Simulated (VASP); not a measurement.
# InSbO2 (P1) in VASP: relaxation of cell and atoms with PBE

Aim: the relaxation of cell and atoms of InSbO2 with PBE.

All numbers are computed with VASP 6.6.1; they aren't measurements. Logs are shortened: lines on timing, memory, paths and dates and some standing lists are left out, and cuts for length are marked.

## (1) The structure

The typed cell holds 8 atoms: a = 3.349 Å, b = 3.356 Å, c = 13.785 Å, α = 88.80°, β = 91.48°, γ = 120.11°.

The cell was built by a generator and needn't be a form met in nature.

## (2) Relaxation of cell and atoms, PBE

Input file INCAR:

```
SYSTEM = InSbO2
PREC     = Normal         ! precision mode
ENCUT    = 520            ! plane-wave cutoff, eV
EDIFF    = 1E-5           ! SCF threshold, eV
ISMEAR   = 0              ! smearing method
SIGMA    = 0.15           ! smearing width, eV
LREAL    = Auto         
LASPH    = .TRUE.         ! aspherical terms in the spheres
NELM     = 80             ! most SCF steps
ALGO     = Fast           ! electronic algorithm
ISIF     = 3              ! what is computed and relaxed
LWAVE    = .FALSE.        ! write WAVECAR
LCHARG   = .FALSE.        ! write CHGCAR
GGA      = PE             ! functional
IBRION   = 2              ! ionic algorithm
NSW      = 110            ! ionic steps
EDIFFG   = -0.03          ! ionic threshold
ISYM     = 0            
KPAR     = 4
```

Input file KPOINTS:

```
regular mesh
0
G
  8 8 2
  0 0 0
```

Input file POSCAR:

```
InSbO2
1.0
    3.3483690000     -0.0052502100     -0.0435376300
   -1.6787318200      2.9057667800      0.0353895900
   -0.1773921600      0.0640826800     13.7837653200
In Sb O
2 2 4
Direct
    0.0505203200      0.9815589100      0.0037375400
    0.9710572400      0.0396091900      0.5010852900
    0.3379990700      0.6067891500      0.2726080500
    0.6222096900      0.3365033400      0.7450208000
    0.3343686500      0.6851061100      0.0834954900
    0.7004827400      0.3775329700      0.5818527200
    0.3209578400      0.6352175800      0.4063773600
    0.6988477600      0.3324370500      0.9120365500
```

Potentials or basis: VASP PAW PBE potentials, release 64 (In_d, Sb, O).

Command:

```console
$ cat potpaw_PBE.64/In_d/POTCAR potpaw_PBE.64/Sb/POTCAR potpaw_PBE.64/O/POTCAR > POTCAR
$ mpirun -np 4 vasp_std > vasp.out
```

OUTCAR:

```text
SYSTEM = InSbO2
   PREC = Normal
   ENCUT = 520
   EDIFF = 1E-5
   ISMEAR = 0
   LREAL = Auto
   LASPH = .TRUE.
   NELM = 80
   ISIF = 3
   GGA = PE
   IBRION = 2
   NSW = 110
   EDIFFG = -0.03
   ISYM = 0

 ion  position               nearest neighbor table
   1  0.051  0.982  0.004-   5 1.99   8 2.28   8 2.28   5 2.34   8 2.37   5 2.38
   2  0.971  0.040  0.501-   6 2.12   7 2.17   6 2.22   7 2.29   6 2.37   7 2.58   3 3.56   3 3.64
                             4 3.83   4 3.90
   3  0.338  0.607  0.273-   7 1.85   5 2.61   2 3.56   2 3.64
   4  0.622  0.337  0.745-   6 2.26   8 2.31   2 3.83   2 3.90
   5  0.334  0.685  0.083-   1 1.99   1 2.34   1 2.38   3 2.61
   6  0.700  0.378  0.582-   2 2.12   2 2.22   4 2.26   2 2.37
   7  0.321  0.635  0.406-   3 1.85   2 2.17   2 2.29   2 2.58
   8  0.699  0.332  0.912-   1 2.28   1 2.28   4 2.31   1 2.37

IMPORTANT INFORMATION: All symmetrisations will be switched off!
NOSYMM: (Re-)initialisation of all symmetry stuff for point group C_1.

----------------------------------------------------------------------------------------

                                     Primitive cell

  volume of cell :     133.9634

  direct lattice vectors                    reciprocal lattice vectors
     3.348369000 -0.005250210 -0.043537630     0.298963219  0.172681207  0.003044731
    -1.678731820  2.905766780  0.035389590     0.000519378  0.344462722 -0.001594772
    -0.177392160  0.064082680 13.783765320     0.000942977 -0.000338969  0.072562828

  length of vectors
     3.348656156  3.356020490 13.785055711     0.345263777  0.344466805  0.072569747

  position of ions in fractional coordinates (direct lattice)
     0.050520320  0.981558910  0.003737540
     0.971057240  0.039609190  0.501085290
     0.337999070  0.606789150  0.272608050
     0.622209690  0.336503340  0.745020800
     0.334368650  0.685106110  0.083495490
     0.700482740  0.377532970  0.581852720
     0.320957840  0.635217580  0.406377360
     0.698847760  0.332437050  0.912036550

  ion indices of the primitive-cell ions
   primitive index   ion index
                 1           1
                 2           2
                 3           3
                 4           4
                 5           5
                 6           6
                 7           7
                 8           8

----------------------------------------------------------------------------------------
[... 93 lines left out ...]
  Thomas-Fermi vector in A             =   2.386449
   LORBIT       =      0    0 simple, 1 ext, 2 COOP (PROOUT), +10 PAW based schemes
   GGA     = PE    functional components
   LHFCALC =     F    Hartree Fock is set to
   AEXX    =    0.0000 exact exchange contribution
   IVDW    =     0    specifies the selected vdW correction
   LEPSILON=     F    determine dielectric tensor
   LRPA    =     F    only Hartree local field effects (RPA)
 conjugate gradient relaxation of ions
 non-spin polarized calculation
 RMM-DIIS sequential band-by-band and
 Gauss-broadening in eV      SIGMA  =   0.15
  energy-cutoff  :      520.00
  volume of cell :      133.96
 maximum number of plane-waves:      3635
   NGX = 13   NGY = 13   NGZ = 51

--------------------------------------- Ionic step        1  -------------------------------------------

 number of electron      60.0000020 magnetization

 Free energy of the ion-electron system (eV)
  ---------------------------------------------------
  ext. energy  EPLUGINS =         0.00000000
  ---------------------------------------------------
  free energy    TOTEN  =       -41.35158618 eV

  energy without entropy =      -41.33862121  energy(sigma->0) =      -41.34510369

------------------------ aborting loop because EDIFF is reached ----------------------------------------

  FORCE on cell =-STRESS in cart. coord.  units (eV):
  Direction    XX          YY          ZZ          XY          YZ          ZX
  --------------------------------------------------------------------------------------
  -------------------------------------------------------------------------------------
  Total        0.8012453      0.0318583      9.8359176     -1.1547684     -1.1795570      0.7740665
  in kB        9.5827420      0.3810187    117.6357135    -13.8108122    -14.1072785      9.2576894
  external PRESSURE =      42.5331581 kB  Pullay stress =       0.0000000 kB
[... 107 lines left out ...]
  FREE ENERGIE OF THE ION-ELECTRON SYSTEM (eV)
  ---------------------------------------------------
  free  energy   TOTEN  =       -42.2820148969 eV

  energy  without entropy=      -42.2675523500  energy(sigma->0) =      -42.27478362

[... ionic steps 4 to 24 ...]

--------------------------------------- Ionic step       25  -------------------------------------------

 number of electron      59.9999997 magnetization

------------------------ aborting loop because EDIFF is reached ----------------------------------------
[... 79 lines left out ...]
--------------------------------------- Ionic step       27  -------------------------------------------

 number of electron      59.9999996 magnetization

 Free energy of the ion-electron system (eV)
  ---------------------------------------------------
  ext. energy  EPLUGINS =         0.00000000
  ---------------------------------------------------
  free energy    TOTEN  =       -42.77357922 eV

  energy without entropy =      -42.75724308  energy(sigma->0) =      -42.76541115

 E-fermi :   7.5557     XC(G=0): -10.4448

 val. band max:        7.5122653541   @ k =  -0.2500   0.2500   0.5000
 cond. band min:       7.5720522687   @ k =   0.1250  -0.0000   0.5000
 fundamental gap:      0.0597869146
 Fermi energy:         7.5557177270

 k-point     1 :       0.0000    0.0000    0.0000
  band No.  band energies     occupation
      1     -12.2272      2.00000
      2     -12.1952      2.00000
      3     -11.2967      2.00000
      4     -11.2406      2.00000
      5      -7.3243      2.00000
      6      -7.3226      2.00000
[... 925 lines left out ...]
     35      11.3926      0.00000
     36      12.0107      0.00000

 [... further k-points ...]

------------------------ aborting loop because EDIFF is reached ----------------------------------------

  FORCE on cell =-STRESS in cart. coord.  units (eV):
  Direction    XX          YY          ZZ          XY          YZ          ZX
  --------------------------------------------------------------------------------------
  -------------------------------------------------------------------------------------
  Total       -0.0203718     -0.0393708     -0.0763577     -0.0114809     -0.0332111      0.0144701
  in kB       -0.2470774     -0.4775062     -0.9260979     -0.1392451     -0.4027979      0.1754994
  external PRESSURE =      -0.5502272 kB  Pullay stress =       0.0000000 kB
[... 23 lines left out ...]
  FREE ENERGIE OF THE ION-ELECTRON SYSTEM (eV)
  ---------------------------------------------------
  free  energy   TOTEN  =       -42.7735792168 eV

  energy  without entropy=      -42.7572430794  energy(sigma->0) =      -42.76541115

 reached required accuracy - stopping structural energy minimisation
```

OSZICAR:

```text
N       E                     dE             d eps       ncg     rms          rms(c)
DAV:   1     0.713072243919E+03    0.71307E+03   -0.26835E+04  4900   0.191E+03
DAV:   2     0.705958437990E+02   -0.64248E+03   -0.62493E+03  5504   0.493E+02
DAV:   3    -0.420570770105E+02   -0.11265E+03   -0.11014E+03  6164   0.210E+02
[... 244 lines left out ...]
DAV:   1    -0.427740618260E+02   -0.70227E-03   -0.97050E-02  6452   0.235E+00    0.214E-01
RMM:   2    -0.427736418622E+02    0.41996E-03   -0.27040E-03  5040   0.430E-01    0.796E-02
RMM:   3    -0.427735766605E+02    0.65202E-04   -0.84947E-04  6487   0.234E-01    0.260E-02
RMM:   4    -0.427735777238E+02   -0.10633E-05   -0.18652E-04  5314   0.919E-02    0.274E-02
RMM:   5    -0.427735792168E+02   -0.14930E-05   -0.28493E-05  3190   0.406E-02
  27 F= -.42773579E+02 E0= -.42765411E+02  d E =-.220157E-03
```

Run time: 14 min. Hardware: 4 MPI ranks of AMD EPYC 7R13 (Zen 3), shared host; peak memory 0.31 GiB.

What came out:

```
Free energy                            : -42.7736 eV
Relaxed volume                         : 16.51 Å³/atom
Relaxed cell                           : a = 3.345 Å, b = 3.344 Å, c = 13.628 Å, α = 89.90°, β = 90.03°, γ = 119.95°
Space group after relaxing (to 0.05 Å) : Cmc2_1 (No. 36)
Energy gained by relaxing              : 177.7 meV/atom
Ionic steps                            : 27
Pressure after relaxing                : -0.1 GPa
Largest force after relaxing           : 0.017 eV/Å
Band gap on the k mesh                 : none (metal or under the smearing width)
```

Forces in eV/Å, atoms in the order of the input:
```
In  -0.005  0.003 -0.001
In   0.013  0.003  0.004
Sb  -0.016 -0.001  0.006
Sb   0.016 -0.006 -0.003
O   -0.004  0.008 -0.011
O    0.004 -0.012 -0.001
O    0.004  0.007 -0.006
O   -0.012 -0.002  0.013
```

Step by step:
```csv
step,energy change (eV),largest force (eV/Å),pressure (GPa),volume (Å³)
1,0.0000,6.3403,4.25,133.96
2,-0.6363,1.0780,-7.24,142.61
3,-0.9304,0.8785,-4.52,138.30
4,-1.2466,0.7190,1.31,130.69
5,-1.2522,0.6849,2.45,129.55
6,-1.3449,0.3719,0.52,131.51
7,-1.3532,0.3899,-0.17,132.32
8,-1.3780,0.2001,-0.33,132.37
9,-1.3822,0.2009,-0.34,132.40
10,-1.3942,0.1929,0.29,131.66
11,-1.3927,0.2249,1.46,130.43
12,-1.3969,0.1887,0.90,131.03
13,-1.4038,0.1558,0.44,131.62
14,-1.4061,0.1846,-0.25,132.37
15,-1.4117,0.1163,-0.30,132.33
16,-1.4156,0.1130,-0.26,132.25
17,-1.4180,0.0789,0.32,131.71
18,-1.4180,0.0791,0.32,131.65
19,-1.4195,0.0571,-0.01,132.04
20,-1.4195,0.0614,-0.16,132.25
21,-1.4204,0.0440,-0.18,132.25
22,-1.4205,0.0520,-0.20,132.24
23,-1.4212,0.0419,0.25,131.74
24,-1.4212,0.0483,0.19,131.83
25,-1.4218,0.0431,0.07,131.94
26,-1.4218,0.0473,0.06,131.96
27,-1.4220,0.0174,-0.06,132.10
```

Final structure:
```
In Sb O
1.0
     3.34536    0.00204   -0.00090
    -1.67128    2.89649    0.00342
    -0.00400    0.00876   13.62820
In Sb O
2 2 4
Direct
  0.01377 0.99186 0.00072
  0.99442 0.00645 0.50078
  0.34092 0.66493 0.25070
  0.66940 0.33514 0.75069
  0.34632 0.65796 0.08306
  0.66206 0.33964 0.58302
  0.32927 0.67183 0.41872
  0.68029 0.32695 0.91853
```

The run has no spin-orbit coupling, so splittings on Sb are missing.

The «fundamental gap» in VASP's log is the distance between the sampled levels on either side of the Fermi energy, which even a metal has on a finite mesh.

A second look at the settings:

The output of the VASP run above holds a warning:

```
You have a (more or less) 'small supercell' and for smaller cells
it is recommended to use the reciprocal-space projection scheme!
The real-space optimization is not efficient for small cells and it
is also less accurate ...
Therefore, set LREAL=.FALSE. in the INCAR file.
```

LREAL = Auto evaluates the projectors on a real-space grid. That approximation is meant to save time in large cells, and LREAL = .FALSE. avoids its error.

The run was repeated with this line in the INCAR, all else as before:

```
LREAL = .FALSE.
```

The warning no longer appears.

|  | first run | second run |
| --- | --- | --- |
| energy per atom, σ → 0 (eV) | -5.3457 | -5.3450 |
| relaxed volume per atom (Å³) | 16.51 | 16.48 |
| relaxed length of the first cell vector (Å) | 3.345 | 3.342 |
| relaxed length of the second cell vector (Å) | 3.344 | 3.343 |
| relaxed length of the third cell vector (Å) | 13.628 | 13.623 |

Here the values hardly move, which could only be known by checking.

Both runs used VASP 6.6.1, the later one in a build with local bug fixes. The second took 37 min on one core of an Intel Xeon Platinum 8259CL, on a shared host.
